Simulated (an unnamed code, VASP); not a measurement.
# AgW (Ag-W-W-Ag stack, (111) layers): VASP beside the unnamed code

One calculation is typed for both programs; each brings its own data sets. How far apart do they land? Of the first pair: The structure shown is the start of the unnamed-code relaxation below; VASP solves that cell, so the two are compared at the walk's first step.

Method: plane waves, with VASP 6.6.1 beside it; PBEsol, in the unnamed code.

### Step 1. The starting structure

The cell holds 4 atoms: 2 Ag and 2 W. Its edges and angles: a = 2.815 Å, b = 2.815 Å, c = 37.592 Å, α = 90.0°, β = 90.0°, γ = 120.0°. It derives from AgW. Vacuum lies along c. The height across the vacuum is the one that the program set for its solve, not the one typed.

### Step 2. The unnamed code: relaxation, PBEsol

The unnamed code runs on its PAW soft_1 files.

The two programs are compared at the cell with which this relaxation starts, whose forces are those of its first step.

File input.yaml:

```yaml
crystal:
  lattice:
    - [2.81524, 0.0, 0.0]
    - [-1.40762, 2.43807, 0.0]
    - [0.0, 0.0, 17.8959]
  atoms:
    - { symbol: Ag, position: [0.0, 0.0, 0.30733294] }
    - { symbol: W, position: [0.33333333, 0.66666667, 0.43577765] }
    - { symbol: W, position: [0.66666667, 0.33333333, 0.56422235] }
    - { symbol: Ag, position: [0.0, 0.0, 0.69266706] }
  periodic: [true, true, false]
kpoints:
  mp_grid: { grid: [12, 12, 1] }
hamiltonian:
  xc: pbesol
  pseudopotentials: { kind: paw, paw: { folder: soft_1 }, xc_functional: pbe }
scf:
  occupations: { method: gaussian, width: 0.1 }
output:
  forces: true
  stress: true
  eigenvalues: true
relax:
  adjacent_minimum: "off"
  f_tol: 0.005
  max_steps: 80
  cell: { stress_2d_tol: 0.02 }
```

On the command line:

```sh
$ dft run input.yaml --threads 4 --pin off --max-ram 12288MiB --backend cpu --events-out ev --progress --plain --runs-dir out
```

Some long numbers in the logs are rounded to 6 decimals here.

The log of the run:

```text
Warning: crystal.periodic: the lattice vector that does not repeat stood 0.000° off the slab's normal, 17.896 Å along it as the deck builds it. The run solves the slab on a vector along the normal, 37.592 Å long, with every atom where it was (on the deck's vector they left 11.00 Å outside them, and the widest stretch free of ions among them is 2.30 Å). A fractional position that the run reports is one of the run's ce [...]
crystal.periodic: the lattice vector that does not repeat stood 0.000° off the slab's normal, 17.896 Å along it as the deck builds it. The run solves the slab on a vector along the normal, 37.592 Å long, with every atom where it was (on the deck's vector they left 11.00 Å outside them, and the widest stretch free of ions among them is 2.30 Å). A fractional position that the run reports is one of the run's cell, which [...]
Engine: dft, aarch64-unknown-linux-gnu
Pseudopotentials: kind: paw
Pseudopotential: Ag, paw, valence charge 19, recommended cutoff 420 eV (normal), soft_1/Ag.paw
Pseudopotential: W, paw, valence charge 14, recommended cutoff 420 eV (normal), soft_1/W.paw
Functional definition: PBEsol
  exchange = pbesol_x
  correlation = pbesol_c
Crystal: 4 atoms, lattice volume = 258.021 Å³
Basis set: ecut = 420 eV, 5081 PW (Γ), exchange–correlation on 40×40×512 points (8 copies of the dense FFT grid, shifted against one another)
Bands: 40, of which v1, the nominal top of the filled ones, is band 33 counted from 1 (32 counted from 0)
Symmetry: 12 space group operations
Space group: P-3m1 (ITA 164), of the structure as read, at distance tolerance 6.4e-5 Å
k-points: 19 of 144
Non-local potential: Ag, projectors of the file, l = 0: 3, l = 1: 2, l = 2: 2, l = 3: 1
Non-local potential: W, projectors of the file, l = 0: 3, l = 1: 2, l = 2: 2, l = 3: 1
PAW form: soft (Blöchl's): semilocal exchange-correlation on the pseudo side does not see the compensation charge
PAW frozen core: Ag, regenerated for the run's functional, and the local potential with it (the file was generated under x = pbe(κ = 0.804, μ = 0.219515), c = pbe(β = 0.066725))
PAW frozen core: W, regenerated for the run's functional, and the local potential with it (the file was generated under x = pbe(κ = 0.804, μ = 0.219515), c = pbe(β = 0.066725))
PAW one-centre angular grid: Ag, 590 points (default); XC on 64 Gauss nodes
PAW one-centre angular grid: W, 590 points (default); XC on 64 Gauss nodes
Initial density: superposition of atomic densities (neutral atoms: chi_scale 0, normalization atom)
Initial wavefunctions: pseudopotential atomic-orbital guess
Functional: x = pbesol(κ = 0.804, μ = 0.123457), c = pbesol(β = 0.046)
SCF iter   1: F=—  HF=-35561.623537 eV  |F-HF|=—  |Δ(HF+E_count)|=         —  Δρ=7.01e-2  dr2=8.01e1  ethr=3.10e-3  ⟨swp⟩=15.2  Hψ=5659  notcnv=0
[...]
SCF iter   4: F=—  HF=-35556.994741 eV  |F-HF|=—  |Δ(HF+E_count)|=   3.53e-6  Δρ=2.03e-5  dr2=7.87e-6  ethr=4.40e-8  ⟨swp⟩=2.6  Hψ=1212  notcnv=0
SCF iter   5: F=—  HF=-35556.994741 eV  |F-HF|=—  |Δ(HF+E_count)|=   1.33e-7  Δρ=8.05e-6  dr2=1.17e-6  ethr=1.19e-8  ⟨swp⟩=2.3  Hψ=1126  notcnv=0
SCF iter   6: F=-35556.994741 eV  HF=-35556.994741 eV  |F-HF|=4.44e-8  |Δ(HF+E_count)|=   2.58e-8  Δρ=3.42e-6  dr2=5.65e-8  ethr=6.06e-10  ⟨swp⟩=11.3  Hψ=4307  notcnv=0
SCF 4 converged in 6 iterations: F = -35556.994741 eV  dr2 = 5.65e-8
relax step   4: F+E_penalty+E_count = -35556.99474075 eV  Δ(F+E_penalty+E_count) = -5.805e-4 eV  max|allowed force component| = 3.005e-3 eV/Å  Δτ_max = 0.0049 Å  P = -0.055 N/m  Ω = 247.814 Å³  energy of the carried Pulay correction = +1.284e-3 eV  fix = [c, alpha, beta]  reactions: c -0.000 N/m  (6 SCF iters, dr2 threshold 4.00e-7 eV, accepted)
[...]
relax step   5: F+E_penalty+E_count = -35556.99474939 eV  Δ(F+E_penalty+E_count) = -8.640e-6 eV  max|allowed force component| = 7.973e-4 eV/Å  Δτ_max = 0.0004 Å  P = -0.001 N/m  Ω = 247.774 Å³  energy of the carried Pulay correction = +1.289e-3 eV  fix = [c, alpha, beta]  reactions: c -0.000 N/m  (7 SCF iters, dr2 threshold 2.64e-9 eV, accepted)
[...]
relax step   6: F+E_penalty+E_count = -35556.99346620 eV  Δ(F+E_penalty+E_count) = +1.283e-3 eV  max|allowed force component| = 7.983e-4 eV/Å  Δτ_max = 0.0000 Å  P = +0.003 N/m  Ω = 247.774 Å³  fix = [c, alpha, beta]  reactions: c +0.000 N/m  stress off target by 2.94e-3 N/m on what of the cell is left free  SCF on the basis re-selected at this cell (its energy is not comparable with the rows above)  (9 SCF iters)
basis re-selected at this cell: Δ(F+E_penalty+E_count) = +1.283e-3 eV, ΔP = +0.004 N/m vs the last step (what re-selecting the basis moved, of the pressure what is left beyond the Pulay correction that the steps carried, after the strain that the cell walked since its last selection, with what the two solves' SCF thresholds leave and, on support functions, any second-order correction that the steps lacked; it is no m [...]
SCF converged after 9 iterations
Free energy (F): -35556.993466 eV
Harris-Foulkes:  -35556.993466 eV  (|F-HF|=2.11e-10)
Internal energy: -35556.965681 eV  (E = F + TS)
E sigma→0 (E₀):  -35556.979574 eV
Entropy (-TS):   -0.027785 eV (-6.946 meV/atom)
Fermi energy:    -4.707256 eV
--- Per-component energies (eV) ---
  E_band       = -2226.292506
  E_kinetic    = 1779.349248
  E_local      = -367727.750507  (includes V_loc(G=0)·N_el)
  E_nonlocal   = 24.122098
  E_hartree    = 182944.619660
  E_xc         = -846.972436
  E_vxc        = -862.735625  (∫ρ·V_xc dr)
  E_paw        = -24677.855634  (= ΣΔE_a)
  E_vpaw       = -1328.517923  (= ΣTr[D̂ρ^β])
  E_aug_tail   = 0.001042  (compensation charges beyond the density's cutoff)
  E_ewald      = 172946.431652
  E_core_change = 1.089196  (= ΣΔE_core)
  E_smearing   = -0.027785  (= −TS)
  E_closure    = -0.000000  (closes the sum)
  Σ components = -35556.993466   (vs F -35556.993466, Δ=0.00e0)
--- Forces (eV/Å), atoms counted from 1 ---
  atom   1  Ag     0.00000000     0.00000000     0.00019510
  atom   2  W     -0.00000000    -0.00000000     0.00079831
  atom   3  W      0.00000000     0.00000000    -0.00079831
  atom   4  Ag    -0.00000000    -0.00000000    -0.00019510
  max |Σ_I F_I| component: 3.47e-18 eV/Å
--- 2D stress c σ (N/m, compression-positive) ---
        0.002935       0.000000       0.000000
        0.000000       0.002935       0.000000
        0.000000       0.000000       0.000000
  P = ½ c Tr σ = 0.0029 N/m
--- Band table (eV; the first three rows and the last of 19) ---
  k-point 0: bands = [... 29 lower, -8.2502, -6.4938, -5.4162, -5.1226, -5.1226, -4.8336, -4.8336, -4.7658, ... 3 higher]
  k-point 1: bands = [... 29 lower, -8.2760, -6.4344, -5.4411, -5.3906, -4.8582, -4.8420, -4.6970, -4.5819, ... 3 higher]
  k-point 2: bands = [... 29 lower, -8.3479, -6.4664, -6.0748, -5.6454, -4.6931, -4.2922, -4.1236, -3.8803, ... 3 higher]
  k-point 18: bands = [... 29 lower, -5.8554, -5.6080, -5.6080, -5.5506, -3.4832, -2.1776, -2.1776, 1.2187, ... 3 higher]
--- Relaxed structure (5 steps of the walk, 5 accepted, 1 SCFs on fresh bases) ---
  F+E_penalty+E_count = -35556.99346620 eV   max|allowed force component| = 7.983e-4 eV/Å   (the final SCF, on the basis selected at the relaxed cell)
  cell:  # Å, volume = 247.7735 Å³
    - [2.758770, 0.0, 0]
    - [-1.379385, 2.389165, 0]
    - [0, 0, 37.591801756216]
  atoms:
    - { symbol: Ag, position: [-1.0378221213999644e-17, -2.9652060611427552e-18, 0.141112] }
    - { symbol: W, position: [0.333333, 0.666667, 0.206211] }
    - { symbol: W, position: [0.666667, 0.333333, 0.269847] }
    - { symbol: Ag, position: [1.0378221213999645e-17, 2.9652060611427568e-18, 0.334947] }
```

Run time: 21 s. Hardware: 4 threads of Arm Neoverse V2, shared host; peak memory 0.7 GiB.

The column dr2 measures how far the density is from self-consistency, as an energy; F and HF (Harris–Foulkes) agree once it is small.

### Step 3. VASP: single point, PBEsol, start cell, pair 1

The same cell, functional, mesh and smearing now go to VASP, with its own data sets.

Lines of VASP's logs that name or quote its potential files are left out.

File INCAR:

```
SYSTEM = AgW
PREC = Accurate
ENCUT = 520
EDIFF = 1E-06
NELM = 120
ISMEAR = 0
SIGMA = 0.1
LREAL = .FALSE.
ALGO = Normal
GGA = PS
NBANDS = 23
LASPH = .TRUE.
LORBIT = 11
LWAVE = .FALSE.
LCHARG = .FALSE.
ISIF = 2
LDIPOL = .TRUE.
IDIPOL = 3
DIPOL = 0.5 0.5 0.238
LVHAR = .TRUE.
GGA_COMPAT = .FALSE.
NELMDL = -8
KPAR = 2
```

File POSCAR:

```
AgW
1.0
    2.8152400000      0.0000000000      0.0000000000
   -1.4076200000      2.4380700000      0.0000000000
    0.0000000000      0.0000000000     37.5918020000
Ag W
2 2
Direct
    0.0000000000      0.0000000000      0.1463084957
    0.0000000000      0.0000000000      0.3297500875
    0.3333333333      0.6666666667      0.2074556841
    0.6666666667      0.3333333333      0.2686028991
```

File KPOINTS:

```
Automatic mesh
0
Gamma
12 12 1
0 0 0
```

PAW data sets: Ag and W (PBE family, release 64).

On the command line:

```sh
$ mpirun -np 2 vasp_std
```

The log of the run:

```text
[banner, memory and clock lines left out]
running    2 mpi-ranks, on    1 nodes
 distrk:  each k-point on    1 cores,    2 groups
 distr:  one band on    1 cores,    1 groups

 POSCAR found type information on POSCAR AgW
 POSCAR found :  2 types and       4 ions
|                                                                             |
|               ----> ADVICE to this user running VASP <----                  |
|                                                                             |
|     You enforced a specific xc type in the INCAR file but a different       |
|     [... a line on the potential file left out ...]
|     I HOPE YOU KNOW WHAT YOU ARE DOING!                                     |
|                                                                             |

 LDA part: xc-table for (Slater+PW92), standard interpolation
 POSCAR, INCAR and KPOINTS ok, starting setup
 FFT: planning ... GRIDC
 FFT: planning ... GRID_SOFT
 FFT: planning ... GRID
 WAVECAR not read
 entering main loop
       N       E                     dE             d eps       ncg     rms          rms(c)
DAV:   1     0.204639105287E+03    0.20464E+03   -0.13175E+04   890   0.115E+03
DAV:   2    -0.206808588699E+02   -0.22532E+03   -0.21454E+03  1202   0.246E+02
DAV:   3    -0.345376166200E+02   -0.13857E+02   -0.13349E+02  1119   0.622E+01
DAV:   4    -0.349014233919E+02   -0.36381E+00   -0.36031E+00  1109   0.110E+01
DAV:   5    -0.349122116218E+02   -0.10788E-01   -0.10753E-01  1219   0.158E+00
DAV:   6    -0.349126238631E+02   -0.41224E-03   -0.41217E-03  1234   0.266E-01
DAV:   7    -0.349126304526E+02   -0.65895E-05   -0.65892E-05  1190   0.345E-02
DAV:   8    -0.349126307023E+02   -0.24978E-06   -0.24967E-06  1012   0.522E-03    0.290E+01
DAV:   9    -0.338455369874E+02    0.10671E+01   -0.31625E+01  1141   0.557E+01    0.198E+01
DAV:  10    -0.353268296476E+02   -0.14813E+01   -0.25940E+01  1143   0.429E+01    0.790E+00
DAV:  11    -0.315533519024E+02    0.37735E+01   -0.20113E+01  1193   0.466E+01    0.365E+00
DAV:  12    -0.315718132221E+02   -0.18461E-01   -0.21287E+00  1024   0.105E+01    0.160E+00
DAV:  13    -0.314747826105E+02    0.97031E-01   -0.29496E-01  1065   0.378E+00    0.824E-01
DAV:  14    -0.314588493403E+02    0.15933E-01   -0.84365E-02  1022   0.183E+00    0.498E-01
[...]
DAV:  21    -0.314564502393E+02   -0.25524E-04   -0.47534E-05  1035   0.580E-02    0.941E-03
DAV:  22    -0.314564837641E+02   -0.33525E-04   -0.73508E-06  1081   0.169E-02    0.119E-02
DAV:  23    -0.314565061356E+02   -0.22371E-04   -0.82105E-06   957   0.226E-02    0.235E-03
DAV:  24    -0.314565144725E+02   -0.83370E-05   -0.50246E-07   788   0.469E-03    0.209E-03
DAV:  25    -0.314565280903E+02   -0.13618E-04   -0.13517E-06   712   0.672E-03    0.985E-04
DAV:  26    -0.314565323119E+02   -0.42216E-05   -0.15285E-07   725   0.274E-03    0.475E-04
DAV:  27    -0.314565343401E+02   -0.20282E-05   -0.85865E-08   683   0.175E-03    0.668E-04
DAV:  28    -0.314565349202E+02   -0.58015E-06   -0.19697E-08   563   0.105E-03
   1 F= -.31456535E+02 E0= -.31443166E+02  d E =-.267375E-01
```

OUTCAR, selected parts (step 3):

```text
ion  position               nearest neighbor table
   1  0.000  0.000  0.146-   3 2.82   3 2.82   3 2.82
   2  0.000  0.000  0.330-   4 2.82   4 2.82   4 2.82
   3  0.333  0.667  0.207-   1 2.82   1 2.82   1 2.82   4 2.82   4 2.82   4 2.82
   4  0.667  0.333  0.269-   2 2.82   2 2.82   2 2.82   3 2.82   3 2.82   3 2.82

  LATTYP: Found a hexagonal cell.
 ALAT       =     2.8152400000
 C/A-ratio  =    13.3529652889

 Subroutine GETGRP returns: Found 12 space group operations
 (whereof  6 operations were pure point group operations)

The static configuration has the point symmetry C_3v.
 The point group associated with its full space group is D_3d.

 Found     19 irreducible k-points:

   k-points           NKPTS =     19   k-points in BZ     NKDIM =     19   number of bands    NBANDS=     23

   dimension x,y,z NGX =    24 NGY =   24 NGZ =  280
   dimension x,y,z NGXF=    48 NGYF=   48 NGZF=  560

   ENCUT  =  520.0 eV  38.22 Ry    6.18 a.u.   5.23  5.23 69.90*2*pi/ulx,y,z

   NELECT =      34.0000    total number of electrons

 k-points in reciprocal lattice and weights: Automatic mesh
   0.00000000  0.00000000  0.00000000       0.007
   0.08333333 -0.00000000  0.00000000       0.042
   0.16666667  0.00000000  0.00000000       0.042
   0.25000000  0.00000000  0.00000000       0.042
   0.33333333 -0.00000000  0.00000000       0.042
   0.41666667  0.00000000  0.00000000       0.042
   0.50000000  0.00000000  0.00000000       0.021
   0.08333333  0.08333333  0.00000000       0.042
   0.16666667  0.08333333  0.00000000       0.083
[...]
0.33333333  0.25000000  0.00000000       0.083
   0.33333333  0.33333333  0.00000000       0.014

 dipolmoment           0.000000      0.000000      0.000001 electrons x Angstroem

 average (electrostatic) potential at core
       1 -80.4757       2 -80.4757       3 -46.2822       4 -46.2822

 E-fermi :  -1.1913

 k-point     1 :       0.0000    0.0000    0.0000
  band No.  band energies     occupation
    ...
     16      -1.7680      2.00000
     17      -1.7180      2.00000
     18      -1.7180      2.00000
     19      -1.3938      1.99581
     20      -1.3938      1.99581
     21      -0.9835      0.00330
     22       1.0803      0.00000
     23       1.0803      0.00000

 k-point     2 :       0.0833   -0.0000    0.0000
  band No.  band energies     occupation
    ...
     16      -2.0130      2.00000
     17      -1.9205      2.00000
     18      -1.4820      1.99996
     19      -1.2047      1.15086
     20      -1.1780      0.85106
     21      -1.0096      0.01019
     22       0.9542      0.00000
     23       0.9639      0.00000

 k-point     3 :       0.1667    0.0000    0.0000
  band No.  band energies     occupation
    ...
     13      -5.0118      2.00000
     14      -4.9479      2.00000
     15      -2.6275      2.00000
     16      -2.5683      2.00000
     17      -2.1082      2.00000
     18      -1.0687      0.08289
     19      -0.8639      0.00000
     20      -0.6368      0.00000
     21      -0.5746      0.00000
     22       0.8096      0.00000
    ...

  Total       -2.0795029     -2.0795040      3.0391215      0.0000000     -0.0000000     -0.0000000
  in kB      -12.9126499    -12.9126567     18.8713908      0.0000000     -0.0000000     -0.0000000
  external PRESSURE =      -2.3179720 kB  Pullay stress =       0.0000000 kB

  energy-cutoff  :      520.00
  volume of cell :      258.02
      direct lattice vectors                 reciprocal lattice vectors
     2.815240000  0.000000000  0.000000000     0.355209503  0.205080248  0.000000000
    -1.407620000  2.438070000  0.000000000     0.000000000  0.410160496  0.000000000
     0.000000000  0.000000000 37.591802000     0.000000000  0.000000000  0.026601545

 POSITION                                       TOTAL-FORCE (eV/Angst)
 -----------------------------------------------------------------------------------
      0.00000      0.00000      5.50000         0.000000      0.000000     -0.469211
      0.00000      0.00000     12.39590        -0.000000     -0.000000      0.469211
     -0.00000      1.62538      7.79863        -0.000000     -0.000000      0.069924
      1.40762      0.81269     10.09727        -0.000000     -0.000000     -0.069924
 -----------------------------------------------------------------------------------
    total drift:                               -0.000000     -0.000000      0.000178

  FREE ENERGIE OF THE ION-ELECTRON SYSTEM (eV)
  ---------------------------------------------------
  free  energy   TOTEN  =       -31.4565349202 eV

  energy  without entropy=      -31.4297974440  energy(sigma->0) =      -31.44316618

 vacuum level on the upper side and lower side of the slab         3.165         3.165

 total charge
# of ion       s       p       d       tot
------------------------------------------
    1        0.478   0.338   9.131   9.946
    2        0.478   0.338   9.131   9.946
    3        0.671   0.620   4.141   5.433
    4        0.671   0.620   4.141   5.433
--------------------------------------------------
tot          2.299   1.915  26.544  30.758

[... 3 further parts left out ...]
```

The run ends at a pressure of -0.23 GPa, with forces up to 0.47 eV/Å.

### Step 4. Differences

Known differences besides the potentials themselves: the unnamed code cuts the interaction across the vacuum, VASP repeats the sheet with a dipole correction (LDIPOL); the data sets hold 66 valence electrons in the unnamed code (on its PAW soft_1 files) and 34 in VASP; the cutoff is 420 eV in the unnamed code and 520 eV in VASP; the unnamed code makes its cores anew for this functional, VASP keeps those of its PBE data sets. Total energies have different zeros and are not compared.

Forces (eV/Å; atoms numbered as in POSCAR):

| atom | unnamed code x, y, z | VASP x, y, z |
| --- | --- | --- |
| Ag1 | 0.000, 0.000, -0.513 | 0.000, 0.000, -0.469 |
| Ag2 | 0.000, 0.000, 0.513 | 0.000, 0.000, 0.469 |
| W3 | 0.000, 0.000, -0.035 | 0.000, 0.000, 0.070 |
| W4 | 0.000, 0.000, 0.035 | 0.000, 0.000, -0.070 |

The forces differ by 46 meV/Å r.m.s., which is 24.0 % of the r.m.s. force of 0.194 eV/Å (both taken over all components). Where the cell holds vacuum, a pressure given here is an average over it and none of the material.

### Step 5. The unnamed code: relaxation, PBEsol

This run makes the geometry at which the two programs are then compared.

The structure compared here is the end of the unnamed-code relaxation.

This is the run of step 2 again, met here at its other cell.

(Part 1 of 2 ends here.)

[Lines on the potential files, build, host, timing and source positions are cut from VASP's logs without a mark.]

[Logs are printed without paths, hosts, clocks, repeated set-up lines and the standing remarks that a program may print on its own settings, such as how far it seeks lower states.]

[Hosts, paths, dates, database ids (printed as entryN), source tags and the programs' standing remarks are cut or masked in the printed files.]
